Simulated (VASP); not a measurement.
# N2 in VASP: settings compared

The runs below take N2 through relaxation of the atoms, with PBEsol, LDA, PBE, PBE+D3(BJ).

Program: VASP 6.6.1. These are calculated values, not measurements. Logs are shortened: lines on timing, memory, paths and dates and some standing lists are left out, and cuts for length are marked.

**1. Starting point**

The cell holds a molecule in a box, 2 atoms: a = 10.000 Å, b = 10.500 Å, c = 11.000 Å, α = 90.00°, β = 90.00°, γ = 90.00°.

**2. Relaxation of the atoms, PBEsol**

Input file INCAR:

```
SYSTEM = N
  PREC = Accurate
  ENCUT = 520
  EDIFF = 1E-7
  ISMEAR = 0
  SIGMA = 0.02
  LREAL = .FALSE.
  LASPH = .TRUE.
  NELM = 100
  ALGO = Fast
  ISIF = 2
  LWAVE = .FALSE.
  LCHARG = .FALSE.
  GGA = PS
  IBRION = 2
  NSW = 90
  EDIFFG = -0.005
  ISYM = 0
```

Input file KPOINTS:

```
regular mesh
0
G
  1 1 1
  0 0 0
```

Input file POSCAR:

```
N
1.0
   10.0000000000      0.0000000000      0.0000000000
    0.0000000000     10.5000000000      0.0000000000
    0.0000000000      0.0000000000     11.0000000000
N
2
Direct
    0.5000000000      0.5000000000      0.4500000000
    0.5000000000      0.5000000000      0.5500000000
```

Potentials or basis: VASP PAW PBE potentials, release 64 (N).

Launch:

```bash
> cat potpaw_PBE.64/N/POTCAR > POTCAR
> mpirun -np 1 vasp_std > vasp.out
```

OUTCAR:

```text
SYSTEM = N
   PREC = Accurate
   ENCUT = 520
   EDIFF = 1E-7
   ISMEAR = 0
   LREAL = .FALSE.
   LASPH = .TRUE.
   NELM = 100
   ISIF = 2
   GGA = PS
   IBRION = 2
   NSW = 90
   EDIFFG = -0.005
   ISYM = 0

 ion  position               nearest neighbor table
   1  0.500  0.500  0.450-   2 1.10
   2  0.500  0.500  0.550-   1 1.10

IMPORTANT INFORMATION: All symmetrisations will be switched off!
NOSYMM: (Re-)initialisation of all symmetry stuff for point group C_1.

----------------------------------------------------------------------------------------

                                     Primitive cell

  volume of cell :    1155.0000

  direct lattice vectors                    reciprocal lattice vectors
    10.000000000  0.000000000  0.000000000     0.100000000  0.000000000  0.000000000
     0.000000000 10.500000000  0.000000000     0.000000000  0.095238095  0.000000000
     0.000000000  0.000000000 11.000000000     0.000000000  0.000000000  0.090909091

  length of vectors
    10.000000000 10.500000000 11.000000000     0.100000000  0.095238095  0.090909091

  position of ions in fractional coordinates (direct lattice)
     0.500000000  0.500000000  0.450000000
     0.500000000  0.500000000  0.550000000

  ion indices of the primitive-cell ions
   primitive index   ion index
                 1           1
                 2           2

----------------------------------------------------------------------------------------

 KPOINTS: regular mesh

Automatic generation of k-mesh.
 Grid dimensions read from file:
 generate k-points for:    1    1    1

 Generating k-lattice:

  Cartesian coordinates                     Fractional coordinates (reciprocal lattice)
     0.100000000  0.000000000  0.000000000     1.000000000  0.000000000  0.000000000
     0.000000000  0.095238095  0.000000000     0.000000000  1.000000000  0.000000000
     0.000000000  0.000000000  0.090909091     0.000000000  0.000000000  1.000000000

  Length of vectors
     0.100000000  0.095238095  0.090909091

  Shift w.r.t. Gamma in fractional coordinates (k-lattice)
     0.000000000  0.000000000  0.000000000

 Subroutine IBZKPT returns following result:
 ===========================================

 Found      1 irreducible k-points:

 Following reciprocal coordinates:
            Coordinates               Weight
  0.000000  0.000000  0.000000      1.000000
   k-points           NKPTS =      1   k-points in BZ     NKDIM =      1   number of bands    NBANDS=      9
   number of dos      NEDOS =    301   number of ions     NIONS =      2
   total plane-waves  NPLWV = 537600
   dimension x,y,z NGX =    80 NGY =   80 NGZ =   84
   dimension x,y,z NGXF=   160 NGYF=  160 NGZF=  168
   ions per type =               2
   NGX,Y,Z   is equivalent  to a cutoff of  13.30, 12.67, 12.70 a.u.
   NGXF,Y,Z  is equivalent  to a cutoff of  26.60, 25.33, 25.39 a.u.
 SYSTEM =  N
   PREC   = accura    normal or accurate (medium, high low for compatibility)
   ISTART =      0    job   : 0-new  1-cont  2-samecut
   ICHARG =      2    charge: 1-file 2-atom 10-const
   ISPIN  =      1    spin polarized calculation?
   LNONCOLLINEAR =      F non collinear calculations
   LSORBIT =      F    spin-orbit coupling
   LASPH  =      T    aspherical Exc in radial PAW
   ENCUT  =  520.0 eV  38.22 Ry    6.18 a.u.  18.59 19.52 20.45*2*pi/ulx,y,z
   NELM   =    100;   NELMIN=  2; NELMDL= -5     # of ELM steps
   EDIFF  = 0.1E-06   stopping-criterion for ELM
   LREAL  =      F    real-space projection
   EDIFFG = -.5E-02   stopping-criterion for IOM
   NSW    =     90    number of steps for IOM
   IBRION =      2    ionic relax: 0-MD 1-quasi-New 2-CG
   NFREE  =      1    steps in history (QN), initial steepest desc. (CG)
   ISIF   =      2    stress and relaxation
   ISYM   =      0    0-nonsym 1-usesym 2-fastsym
   POTIM  = 0.5000    time-step for ionic-motion
   TEBEG  =    0.0;   TEEND  =   0.0 temperature during run
   PSTRESS=    0.0 pullay stress
   NELECT =      10.0000    total number of electrons
   NUPDOWN=      -1.0000    fix difference up-down
   EMIN   =  10.00;   EMAX   =-10.00  energy-range for DOS
   EFERMI =   0.00;   METHOD = LEGACY
   ISMEAR =     0;   SIGMA  =   0.02  broadening in eV -4-tet -1-fermi 0-gaus
   EFERMI_NEDOS =   21; number of points for ismear=-14 and -15
   IALGO  =     68    algorithm
   IMIX   =      4    mixing-type and parameters
     AMIX     =   0.40;   BMIX     =  1.00
     AMIX_MAG =   1.60;   BMIX_MAG =  1.00
  volume/ion in A,a.u.               =     577.50      3897.16
  Fermi-wavevector in a.u.,A,eV,Ry     =   0.336161  0.635252  1.537517  0.113004
  Thomas-Fermi vector in A             =   1.236311
   LORBIT       =      0    0 simple, 1 ext, 2 COOP (PROOUT), +10 PAW based schemes
   GGA     = PS    functional components
   LHFCALC =     F    Hartree Fock is set to
   AEXX    =    0.0000 exact exchange contribution
   IVDW    =     0    specifies the selected vdW correction
   LEPSILON=     F    determine dielectric tensor
   LRPA    =     F    only Hartree local field effects (RPA)
 conjugate gradient relaxation of ions
 non-spin polarized calculation
 RMM-DIIS sequential band-by-band and
 Gauss-broadening in eV      SIGMA  =   0.02
  energy-cutoff  :      520.00
  volume of cell :     1155.00
 maximum number of plane-waves:     31095
 NGX is ok and might be reduce to    80
   NGX = 37   NGY = 39   NGZ = 41

--------------------------------------- Ionic step        1  -------------------------------------------

 number of electron      10.0000002 magnetization

 Free energy of the ion-electron system (eV)
  ---------------------------------------------------
  ext. energy  EPLUGINS =         0.00000000
  ---------------------------------------------------
  free energy    TOTEN  =       -17.05067307 eV

  energy without entropy =      -17.05067307  energy(sigma->0) =      -17.05067307

------------------------ aborting loop because EDIFF is reached ----------------------------------------

  FORCE on cell =-STRESS in cart. coord.  units (eV):
  Direction    XX          YY          ZZ          XY          YZ          ZX
  --------------------------------------------------------------------------------------
  -------------------------------------------------------------------------------------
  Total       -0.0601318     -0.0598560      1.9598415      0.0000000     -0.0000045     -0.0000003
  in kB       -0.0834128     -0.0830303      2.7186266      0.0000000     -0.0000062     -0.0000004
  external PRESSURE =       0.8507278 kB  Pullay stress =       0.0000000 kB
[... 89 lines left out ...]
  FREE ENERGIE OF THE ION-ELECTRON SYSTEM (eV)
  ---------------------------------------------------
  free  energy   TOTEN  =       -17.0612935408 eV

  energy  without entropy=      -17.0612935408  energy(sigma->0) =      -17.06129354

[... ionic steps 4 to 7 ...]

--------------------------------------- Ionic step        8  -------------------------------------------

 number of electron      10.0000003 magnetization

------------------------ aborting loop because EDIFF is reached ----------------------------------------

  FORCE on cell =-STRESS in cart. coord.  units (eV):
  Direction    XX          YY          ZZ          XY          YZ          ZX
  --------------------------------------------------------------------------------------
  -------------------------------------------------------------------------------------
  Total       -0.0526985     -0.0524196     -0.0710121      0.0000000      0.0000000     -0.0000000
  in kB       -0.0731016     -0.0727147     -0.0985056      0.0000000      0.0000000     -0.0000000
  external PRESSURE =      -0.0814406 kB  Pullay stress =       0.0000000 kB
[... 57 lines left out ...]
  energy  without entropy=      -17.0613620195  energy(sigma->0) =      -17.06136202

--------------------------------------- Ionic step       10  -------------------------------------------

 number of electron      10.0000003 magnetization

 Free energy of the ion-electron system (eV)
  ---------------------------------------------------
  ext. energy  EPLUGINS =         0.00000000
  ---------------------------------------------------
  free energy    TOTEN  =       -17.06136210 eV

  energy without entropy =      -17.06136210  energy(sigma->0) =      -17.06136210

 E-fermi :  -9.8655     XC(G=0):  -0.5106

 val. band max:      -10.0295448945   @ k =   0.0000   0.0000   0.0000
 cond. band min:      -1.9833919290   @ k =   0.0000   0.0000   0.0000
 fundamental gap:      8.0461529656
 Fermi energy:        -9.8655471465

 k-point     1 :       0.0000    0.0000    0.0000
  band No.  band energies     occupation
      1     -28.0370      2.00000
      2     -13.3235      2.00000
      3     -11.4473      2.00000
      4     -11.4473      2.00000
      5     -10.0295      2.00000
      6      -1.9834      0.00000
      7      -1.9833      0.00000
      8      -0.1480      0.00000
      9       1.0102      0.00000

------------------------ aborting loop because EDIFF is reached ----------------------------------------
[... 25 lines left out ...]
  FREE ENERGIE OF THE ION-ELECTRON SYSTEM (eV)
  ---------------------------------------------------
  free  energy   TOTEN  =       -17.0613621010 eV

  energy  without entropy=      -17.0613621010  energy(sigma->0) =      -17.06136210

 reached required accuracy - stopping structural energy minimisation
```

It took 3.4 min on 1 thread of Intel Xeon 6975P-C (Granite Rapids), shared host; peak memory 1 GiB.

What came out:

- Free energy: -17.0614 eV
- Energy gained by relaxing: 5.3 meV/atom
- Ionic steps: 10
- Gap between the frontier levels: 8.05 eV

Forces on the atoms (eV/Å):
```
N    0.000  0.000 -0.002
N    0.000  0.000  0.002
```

Step by step:
```tsv
step	energy change (eV)	largest force (eV/Å)	pressure (GPa)
1	0.0000	1.8636	0.09
2	1.4174	13.6551	-0.81
3	-0.0106	0.1447	-0.02
4	-0.0107	0.0068	-0.01
5	-0.0107	0.0296	-0.01
6	-0.0107	0.0243	-0.01
7	-0.0107	0.0085	-0.01
8	-0.0107	0.0065	-0.01
9	-0.0107	0.0054	-0.01
10	-0.0107	0.0022	-0.01
```

Final structure:
```yaml
crystal:
  lattice:
    - [10.00000, 0.00000, 0.00000]
    - [0.00000, 10.50000, 0.00000]
    - [0.00000, 0.00000, 11.00000]
  atoms:
    - { symbol: N, position: [0.50000, 0.50000, 0.44947] }
    - { symbol: N, position: [0.50000, 0.50000, 0.55053] }
```

Caveat: the standard files for N, O and F lose accuracy on very short bonds; the PAW data sets were made with another functional, which shifts forces and pressure a little.

**3. Relaxation of the atoms, LDA**

INCAR: that of step 2 with these lines changed.

```diff
@@ -13,3 +13,3 @@
   LCHARG = .FALSE.
-  GGA = PS
+  GGA = CA
   IBRION = 2
```

KPOINTS is that of step 2.

POSCAR is that of step 2.

Potentials or basis: VASP PAW LDA potentials, release 64 (N).

Launch:

```bash
> cat potpaw_LDA.64/N/POTCAR > POTCAR
> mpirun -np 1 vasp_std > vasp.out
```

Run time: 54 s. Hardware: 1 thread of Intel Xeon 6975P-C (Granite Rapids), shared host; peak memory 0.64 GiB.

It converged, with:

| Property | Result |
| --- | --- |
| Free energy | -17.4898 eV |
| Energy gained by relaxing | 0.3 meV/atom |
| Ionic steps | 3 |
| Gap between the frontier levels | 8.09 eV |

Forces in eV/Å, atoms in the order of the input:
```
N    0.000  0.000  0.003
N    0.000  0.000 -0.003
```

The path:
| step | energy change (eV) | largest force (eV/Å) | pressure (GPa) |
| --- | --- | --- | --- |
| 1 | 0.0000 | 0.4489 | 0.02 |
| 2 | 0.1122 | 5.2999 | -0.28 |
| 3 | -0.0006 | 0.0026 | 0.00 |

Final structure:
```xyz
2
Lattice="10.0000 0.0000 0.0000 0.0000 10.5000 0.0000 0.0000 0.0000 11.0000" Properties=species:S:1:pos:R:3 pbc="T T T"
N     5.0000    5.2500    4.9485
N     5.0000    5.2500    6.0515
```

Levels at points of the mesh, in eV from the valence-band top:
```csv
k point,band 2,band 3,band 4,band 5,band 6,band 7,band 8,band 9
"(0.00, 0.00, 0.00)",-3.06,-1.52,-1.52,0.00,8.09,8.09,10.11,11.28
```

Caveat: the standard files for N, O and F lose accuracy on very short bonds.

**4. Relaxation of the atoms, PBE**

INCAR: that of step 3 with these lines changed.

```diff
@@ -13,3 +13,3 @@
   LCHARG = .FALSE.
-  GGA = CA
+  GGA = PE
   IBRION = 2
```

KPOINTS is that of step 3.

POSCAR is that of step 3.

Potentials or basis: VASP PAW PBE potentials, release 64 (N).

Launch:

```bash
> cat potpaw_PBE.64/N/POTCAR > POTCAR
> mpirun -np 1 vasp_std > vasp.out
```

OUTCAR:

```text
SYSTEM = N
   PREC = Accurate
   ENCUT = 520
   EDIFF = 1E-7
   ISMEAR = 0
   LREAL = .FALSE.
   LASPH = .TRUE.
   NELM = 100
   ISIF = 2
   GGA = PE
   IBRION = 2
   NSW = 90
   EDIFFG = -0.005
   ISYM = 0

 ion  position               nearest neighbor table
   1  0.500  0.500  0.450-   2 1.10
   2  0.500  0.500  0.550-   1 1.10

IMPORTANT INFORMATION: All symmetrisations will be switched off!
NOSYMM: (Re-)initialisation of all symmetry stuff for point group C_1.

----------------------------------------------------------------------------------------

                                     Primitive cell

  volume of cell :    1155.0000

  direct lattice vectors                    reciprocal lattice vectors
    10.000000000  0.000000000  0.000000000     0.100000000  0.000000000  0.000000000
     0.000000000 10.500000000  0.000000000     0.000000000  0.095238095  0.000000000
[... 223 lines left out ...]
 number of electron      10.0000003 magnetization

------------------------ aborting loop because EDIFF is reached ----------------------------------------
[... 67 lines left out ...]
--------------------------------------- Ionic step       11  -------------------------------------------

 number of electron      10.0000003 magnetization

 Free energy of the ion-electron system (eV)
  ---------------------------------------------------
  ext. energy  EPLUGINS =         0.00000000
  ---------------------------------------------------
  free energy    TOTEN  =       -16.65184465 eV

  energy without entropy =      -16.65184465  energy(sigma->0) =      -16.65184465

 E-fermi :  -9.9153     XC(G=0):  -0.5269

 val. band max:      -10.0830853432   @ k =   0.0000   0.0000   0.0000
 cond. band min:      -2.0174564593   @ k =   0.0000   0.0000   0.0000
 fundamental gap:      8.0656288838
 Fermi energy:        -9.9152673584

 k-point     1 :       0.0000    0.0000    0.0000
  band No.  band energies     occupation
      1     -28.0701      2.00000
      2     -13.4351      2.00000
      3     -11.4210      2.00000
      4     -11.4210      2.00000
      5     -10.0831      2.00000
      6      -2.0175      0.00000
      7      -2.0174      0.00000
      8      -0.1829      0.00000
      9       0.9718      0.00000
[... 27 lines left out ...]
  FREE ENERGIE OF THE ION-ELECTRON SYSTEM (eV)
  ---------------------------------------------------
  free  energy   TOTEN  =       -16.6518446497 eV

  energy  without entropy=      -16.6518446497  energy(sigma->0) =      -16.65184465

 reached required accuracy - stopping structural energy minimisation
```

OSZICAR:

```text
N       E                     dE             d eps       ncg     rms          rms(c)
DAV:   1     0.762101828707E+02    0.76210E+02   -0.22936E+03    26   0.557E+02
DAV:   2    -0.508572398026E+01   -0.81296E+02   -0.81238E+02    35   0.120E+02
DAV:   3    -0.172217331532E+02   -0.12136E+02   -0.12125E+02    20   0.750E+01
[... 92 lines left out ...]
DAV:   1    -0.166518445180E+02   -0.12023E-06   -0.41109E-07    18   0.654E-03    0.258E-04
RMM:   2    -0.166518445220E+02   -0.39748E-08   -0.43122E-09     8   0.778E-04
  10 F= -.16651845E+02 E0= -.16651845E+02  d E =-.347010E-06
       N       E                     dE             d eps       ncg     rms          rms(c)
DAV:   1    -0.166518446537E+02   -0.13565E-06   -0.17425E-06    18   0.133E-02    0.599E-04
RMM:   2    -0.166518446497E+02    0.39863E-08   -0.20250E-08    11   0.158E-03
  11 F= -.16651845E+02 E0= -.16651845E+02  d E =-.474697E-06
```

CONTCAR:

```text
N
   1.00000000000000
    10.0000000000000000    0.0000000000000000    0.0000000000000000
     0.0000000000000000   10.5000000000000000    0.0000000000000000
     0.0000000000000000    0.0000000000000000   11.0000000000000000
  N
     2
Direct
     0.5000000000770792    0.5000000019100823    0.4494015306202803
     0.4999999999229209    0.4999999980899178    0.5505984693797198

  0.00000000E+00  0.00000000E+00  0.00000000E+00
  0.00000000E+00  0.00000000E+00  0.00000000E+00
```

Run time: 3.5 min. Hardware: 1 thread of Intel Xeon 6975P-C (Granite Rapids), shared host; peak memory 1 GiB.

What came out:

```
Free energy                     : -16.6518 eV
Energy gained by relaxing       : 6.8 meV/atom
Ionic steps                     : 11
Gap between the frontier levels : 8.07 eV
```

Forces on the atoms (eV/Å):
```
N    0.000  0.000 -0.003
N    0.000  0.000  0.003
```

The path:
| step | energy change (eV) | largest force (eV/Å) | pressure (GPa) |
| --- | --- | --- | --- |
| 1 | 0.0000 | 2.0969 | 0.10 |
| 2 | 1.6838 | 14.0405 | -0.85 |
| 3 | -0.0135 | 0.2000 | -0.02 |
| 4 | -0.0136 | 0.0103 | -0.01 |
| 5 | -0.0136 | 0.0300 | -0.01 |
| 6 | -0.0136 | 0.0253 | -0.01 |
| 7 | -0.0136 | 0.0110 | -0.01 |
| 8 | -0.0136 | 0.0093 | -0.01 |
| 9 | -0.0136 | 0.0087 | -0.01 |
| 10 | -0.0136 | 0.0067 | -0.01 |
| 11 | -0.0136 | 0.0030 | -0.01 |

Final structure:
```
CELL_PARAMETERS angstrom
10.00000 0.00000 0.00000
0.00000 10.50000 0.00000
0.00000 0.00000 11.00000
ATOMIC_POSITIONS crystal
N 0.50000 0.50000 0.44940
N 0.50000 0.50000 0.55060
```

Caveat: the standard files for N, O and F lose accuracy on very short bonds.

(Part 1 of 2 ends here.)
